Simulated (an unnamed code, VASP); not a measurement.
# GaSb in two plane-wave programs, part 2 of 2

One calculation is typed for both programs; each brings its own data sets. How far apart do they land? The cell is taken from a series of runs on this material, whose earlier steps may have relaxed, scaled, displaced or heated it; both programs get it as it stands.

VASP 6.6.1 and the unnamed code.

So far: The starting structure; VASP: zone-centre phonons, LDA.

## (3) the unnamed code: zone-centre phonons, LDA

Level of this step: the unnamed code beside VASP: Kohn-Sham DFT, plane waves, LDA (unnamed code).

The unnamed code runs on its PAW soft_1 files.

The same cell, functional (in two slightly different forms) and mesh now go to the unnamed code, which takes its cutoff from its data sets.

input.yaml reads:

```yaml
crystal:
  lattice:
    - [4.2259187487, 0.0, 0.0]
    - [-2.1129593743, 3.6597529907, 0.0]
    - [0.0, 0.0, 25.2]
  atoms:
    - { symbol: Ga, position: [0.3333333333, 0.6666666667, 0.4102804194] }
    - { symbol: Sb, position: [0.6666666667, 0.3333333333, 0.3833703743] }
  periodic: [true, true, false]
kpoints:
  mp_grid: { grid: [9, 9, 1] }
hamiltonian:
  xc: lda
  pseudopotentials: { kind: paw, paw: { folder: soft_1 }, xc_functional: pbe }
scf:
  occupations: { method: fixed }
output:
  eigenvalues: true
phonons:
  method: dfpt
```

On the command line:

```console
$ dft run input.yaml --threads 4 --pin off --max-ram 16384MiB --backend cpu --events-out ev --progress --plain --runs-dir out
```

Numbers of over 12 decimals in the logs are rounded to 6 here.

The program printed:

```text
Engine: dft, aarch64-unknown-linux-gnu
Pseudopotentials: kind: paw
Pseudopotential: Ga, paw, valence charge 13, recommended cutoff 420 eV (normal), soft_1/Ga.paw
Pseudopotential: Sb, paw, valence charge 15, recommended cutoff 420 eV (normal), soft_1/Sb.paw
Functional definition: SPW92
  exchange = slater_x
  correlation = pw_c
Crystal: 2 atoms, lattice volume = 389.739 Å³
Basis set: ecut = 420 eV, 7579 PW (Γ), exchange–correlation on 60×60×360 points (8 copies of the dense FFT grid, shifted against one another)
Bands: 18, of which v1, the nominal top of the filled ones, is band 14 counted from 1 (13 counted from 0)
Symmetry: 6 space group operations
k-points: 25 of 81 (irreducible under 2 space group operations, time reversal used)
Non-local potential: Ga, projectors of the file, l = 0: 2, l = 1: 2, l = 2: 3, l = 3: 1
Non-local potential: Sb, projectors of the file, l = 0: 2, l = 1: 2, l = 2: 2, l = 3: 1
PAW form: soft (Blöchl's): semilocal exchange-correlation on the pseudo side does not see the compensation charge
PAW frozen core: Ga, regenerated for the run's functional, and the local potential with it (the file was generated under x = pbe(κ = 0.804, μ = 0.219515), c = pbe(β = 0.066725))
PAW frozen core: Sb, regenerated for the run's functional, and the local potential with it (the file was generated under x = pbe(κ = 0.804, μ = 0.219515), c = pbe(β = 0.066725))
PAW one-centre angular grid: Ga, 590 points (default); XC on 64 Gauss nodes
PAW one-centre angular grid: Sb, 590 points (default); XC on 64 Gauss nodes
Initial density: superposition of atomic densities (neutral atoms: chi_scale 0, normalization atom)
Initial wavefunctions: pseudopotential atomic-orbital guess
Functional: x = slater, c = lda
iter 1 solved again at ethr=2.40e-3 eV; its pass at ethr=3.10e-3 eV (dr2=6.73e-1 eV) is discarded
SCF iter   1: F=—  HF=-10042.287742 eV  |F-HF|=—  |Δ(HF+E_count)|=         —  Δρ=1.08e-2  dr2=6.73e-1  ethr=2.40e-3  ⟨swp⟩=1.4  Hψ=2971  notcnv=0  defer=45
preconditioner: auto → Resta (q_TF=auto, 1.759 Å⁻¹)  ε∞=1.3  [insulator: Δε(μ)=1.164 eV  Ē_g=13.995 eV  n_scr=32 (ndim 8)  ℏωp=8.0 eV  f_vac=0.783  ε∞_Penn≈1.3  vacuum switching on, ρ_ref=1.4e-2 e/Å³]
SCF iter   2: F=—  HF=-10042.121564 eV  |F-HF|=—  |Δ(HF+E_count)|=   1.66e-1  Δρ=5.40e-3  dr2=2.16e-1  ethr=2.40e-3  ⟨swp⟩=4.1  Hψ=856  notcnv=0  defer=50
SCF iter   3: F=—  HF=-10042.118356 eV  |F-HF|=—  |Δ(HF+E_count)|=   3.21e-3  Δρ=3.36e-3  dr2=2.34e-1  ethr=7.71e-4  ⟨swp⟩=5.0  Hψ=1126  notcnv=0  defer=50
SCF iter   4: F=—  HF=-10042.076509 eV  |F-HF|=—  |Δ(HF+E_count)|=   4.18e-2  Δρ=8.14e-4  dr2=1.65e-3  ethr=7.71e-4  ⟨swp⟩=3.4  Hψ=769  notcnv=0  defer=50
SCF iter   5: F=—  HF=-10042.076918 eV  |F-HF|=—  |Δ(HF+E_count)|=   4.09e-4  Δρ=5.07e-4  dr2=3.93e-4  ethr=5.89e-6  ⟨swp⟩=3.2  Hψ=1088  notcnv=0  defer=50
SCF iter   6: F=—  HF=-10042.076857 eV  |F-HF|=—  |Δ(HF+E_count)|=   6.09e-5  Δρ=1.28e-4  dr2=2.97e-5  ethr=1.40e-6  ⟨swp⟩=2.1  Hψ=733  notcnv=0  defer=50
SCF iter   7: F=—  HF=-10042.076855 eV  |F-HF|=—  |Δ(HF+E_count)|=   1.35e-6  Δρ=2.00e-5  dr2=1.90e-6  ethr=1.06e-7  ⟨swp⟩=3.3  Hψ=979  notcnv=0  defer=50
SCF iter   8: F=—  HF=-10042.076802 eV  |F-HF|=—  |Δ(HF+E_count)|=   5.36e-5  Δρ=4.96e-6  dr2=6.39e-8  ethr=6.80e-9  ⟨swp⟩=2.2  Hψ=825  notcnv=0  defer=49
SCF iter   9: F=—  HF=-10042.076802 eV  |F-HF|=—  |Δ(HF+E_count)|=   7.33e-9  Δρ=9.01e-7  dr2=3.25e-9  ethr=2.28e-10  ⟨swp⟩=3.0  Hψ=909  notcnv=0  defer=49
SCF iter  10: F=—  HF=-10042.076802 eV  |F-HF|=—  |Δ(HF+E_count)|=   1.07e-9  Δρ=2.98e-7  dr2=2.84e-10  ethr=1.16e-11  ⟨swp⟩=3.0  Hψ=866  notcnv=0  defer=49
SCF iter  11: F=-10042.076802 eV  HF=-10042.076802 eV  |F-HF|=4.73e-11  |Δ(HF+E_count)|=  6.13e-10  Δρ=5.82e-8  dr2=1.82e-11  ethr=1.00e-12  ⟨swp⟩=20.2  Hψ=4372  notcnv=0
SCF 1 converged in 11 iterations: F = -10042.076802 eV  dr2 = 1.82e-11
  greatest PAW one-centre occupation: 0.996 electrons in one spin orbital (limit 2), on the Sb atom at site 1 (counted from 0), in its partial waves of l = 2
DFPT response loops at Γ: preconditioner auto → none (the input reference at scf.mixing.eps_inf says where Resta's filter doesn't serve); β = 0.50; Broyden in place of MSR1
SCF converged after 11 iterations
Free energy (F): -10042.076802 eV
Harris-Foulkes:  -10042.076802 eV  (|F-HF|=4.73e-11)
Internal energy: -10042.076802 eV  (E = F + TS)
E sigma→0 (E₀):  -10042.076802 eV
Fermi energy:    -5.044594 eV
--- Per-component energies (eV) ---
  E_band       = -602.265077
  E_kinetic    = 276.634969
  E_local      = -28845.567181  (includes V_loc(G=0)·N_el)
  E_nonlocal   = 301.349801
  E_hartree    = 14288.972442
  E_xc         = -160.752412
  E_vxc        = -146.486913  (∫ρ·V_xc dr)
  E_paw        = -6308.804799  (= ΣΔE_a)
  E_vpaw       = -766.140557  (= ΣTr[D̂ρ^β])
  E_aug_tail   = -0.000079  (compensation charges beyond the density's cutoff)
  E_ewald      = 10403.803164
  E_core_change = 2.287292  (= ΣΔE_core)
  E_smearing   = -0.000000  (= −TS)
  E_closure    = 0.000000  (closes the sum)
  Σ components = -10042.076802   (vs F -10042.076802, Δ=0.00e0)
--- Band table (eV; the first three rows and the last of 25) ---
  k-point 0: bands = [... 10 lower, -15.4816, -7.7446, -5.0446, -5.0446, -3.8744, -2.1659, -0.7235, -0.7235]
  k-point 1: bands = [... 10 lower, -15.3608, -7.8042, -6.1793, -5.3010, -2.8738, -2.0773 (-2.0773°), -0.8169, -0.2525]
  k-point 2: bands = [... 10 lower, -15.0084, -8.6290, -6.7084, -5.8130, -2.7373, -2.0335, -0.2480, 0.2736]
  k-point 24: bands = [... 10 lower, -14.1736, -10.3417, -7.3883, -5.9736, -3.0389, -0.5546 (-0.5546°), -0.1300, 0.4730]
  ° read free of the cell's end (the report's vacuum.weakly_bound_levels)
--- Phonons (Γ-DFPT): 4 representative perturbations + reference, on 25 of 81 k-points (Σ response iterations 14) ---
  k mesh reduced under 2 symmetry operations, with k and −k counted as one. Each operation leaves every solved perturbation unchanged. A smaller set is not used because it would not reduce the number of displacements times k-points to solve
  ASR residual: 7.516e-5 → 0.000e0 eV/Å²; symmetrization residual: 3.367e-5 eV/Å²
  ASR residual per site (eV/Å²): 5.79e-5 7.52e-5
  Γ frequencies (cm⁻¹): 0.00 0.00 0.00 130.93 251.56 251.56
  non-analytic LO–TO correction: not included (Born effective charges unavailable; polar crystals: no LO–TO splitting at Γ)
```

Wall time 26 s (4 threads of Arm Neoverse V1, shared host); peak memory 1 GiB.

## (4) Differences

Known differences besides the potentials themselves: fixed occupations in the unnamed code, narrow Gaussian smearing in VASP; the unnamed code cuts the interaction across the vacuum, VASP repeats the sheet with a dipole correction (LDIPOL); the data sets hold 28 valence electrons in the unnamed code (on its PAW soft_1 files) and 18 in VASP; the cutoff is 420 eV in the unnamed code and 500 eV in VASP; VASP's log shows a relativistic correction to its local exchange, the unnamed code's none. Total energies have different zeros and are not compared.

Compared:

```csv
quantity,unnamed code,VASP,difference
frequency 1 of the sorted lists (cm⁻¹),0.0,-77.0,+77.0
```

That frequency is where the two lists differ most. Here are all the zone-centre modes by rising frequency (cm⁻¹; imaginary ones negative). Three are rigid translations and should lie at zero:

```csv
program,modes
unnamed code,"0.0, 0.0, 0.0, 130.9, 251.6, 251.6"
VASP,"-77.0, 0.0, 0.0, 104.0, 253.6, 253.6"
```

Not compared: the zone-centre modes one by one (VASP has an acoustic mode far from zero). Where the cell holds vacuum, a pressure given here is an average over it and none of the material.

## (5) Further runs

Further runs change the set-up of one program: the unnamed code's method, potentials or start, or VASP's data sets, cutoff or form of LDA. The table gives that difference for each run.

```
                                     run  frequency 1 of the sorted lists (cm⁻¹)
                                as above                                      77
VASP with the data sets Ga_d and Sb_d_GW                                     213
```

## (6) Summary of results

```
difference in frequency 1 of the sorted lists (zone-centre phonons, LDA) : 77 cm⁻¹
```

In words: The difference in frequency 1 of the sorted lists is 77 cm⁻¹ (zone-centre phonons, LDA). The data sets hold unlike numbers of valence electrons (28 in the unnamed code and 18 in VASP), so part of the differences may come from the potentials. Zone-centre phonons, LDA, VASP with the data sets Ga_d and Sb_d_GW: the difference in frequency 1 of the sorted lists goes from 77 to 213 cm⁻¹. How closely two codes agree says nothing of how well the functional describes the real material.

## Rerun: the dipole correction in a response run

The main run discussed here is shown in an earlier part, not in this one.

The input of VASP's phonon run of GaSb at LDA with Ga_d + Sb combines linear response (IBRION = 8) with the dipole correction (LDIPOL). VASP doesn't warn of that, but in this version the combination can spoil the modes that move atoms along the normal. The modes show it: a free slab can be moved in any direction at no cost, so three of them must be zero, yet only two lie within 10 cm⁻¹ of zero.

The rerun leaves the dipole correction out. Changes to INCAR:

```diff
-LDIPOL = .TRUE.
-IDIPOL = 3
-DIPOL = 0.5 0.5 0.397
-LVHAR = .TRUE.
-KPAR = 2
+KPAR = 4
```

KPAR shares the k points among the ranks. Before and after:

| run | LDIPOL |
| --- | --- |
| first run | on |
| rerun | off |
| finite displacements | on |

The modes in cm⁻¹, with imaginary ones negative and each column sorted, so that a row need not be the same vibration throughout:

| no. | first run | rerun | finite displacements | unnamed code, unchanged |
| --- | --- | --- | --- | --- |
| 1 | -77.0 | -0.5 | -0.4 | 0.0 |
| 2 | 0.0 | 0.0 | 0.0 | 0.0 |
| 3 | 0.0 | 0.0 | 0.0 | 0.0 |
| 4 | 104.0 | 130.1 | 129.8 | 130.9 |
| 5 | 253.6 | 253.6 | 253.6 | 251.6 |
| 6 | 253.6 | 253.6 | 253.6 | 251.6 |

Finite displacements (IBRION = 6) are an independent check, and do work with the dipole correction. Row by row, the rerun and that check differ by at most 0.3 cm⁻¹. The first run was on 2 MPI ranks of Intel Xeon at 2.80GHz (Skylake/Cascade Lake), shared host. The new runs used another build of VASP 6.6.1, on 4 MPI ranks of AMD EPYC (Zen 4) in a virtual machine, shared host.

The same test was made on these other runs of the study (modes are numbered from the lowest):

| run | quantity | first | rerun |
| --- | --- | --- | --- |
| LDA phonon run, Ga_d + Sb_d_GW | mode 1 (cm⁻¹) | -213.0 | -0.7 |
|  | mode 4 (cm⁻¹) | 217.5 | 131.3 |

The run with the data sets Ga_d and Sb_d_GW had the dipole correction on too, so the difference in frequency given for it above doesn't measure what the data sets change. Row by row, its rerun and the unnamed code differ by at most 1.3 cm⁻¹.

Row by row, the first run and the rerun differ most at no. 1 (-77.0 against -0.5 cm⁻¹) and no. 4 (104.0 against 130.1 cm⁻¹). Row by row, the rerun and the unnamed code differ by at most 2.1 cm⁻¹. The new values replace the first ones. Whatever else rests on the first run is still printed as it gave it, and may be off too.

[Lines on the potential files, build, host, timing and source positions are cut from VASP's logs without a mark.]

[Logs are printed without paths, hosts, clocks, repeated set-up lines and the standing remarks that a program may print on its own settings, such as how far it seeks lower states.]

[Hosts, paths, dates, database ids (printed as entryN), source tags and the programs' standing remarks are cut or masked in the printed files.]

[VASP runs that did not converge can be left out without a line of their own.]
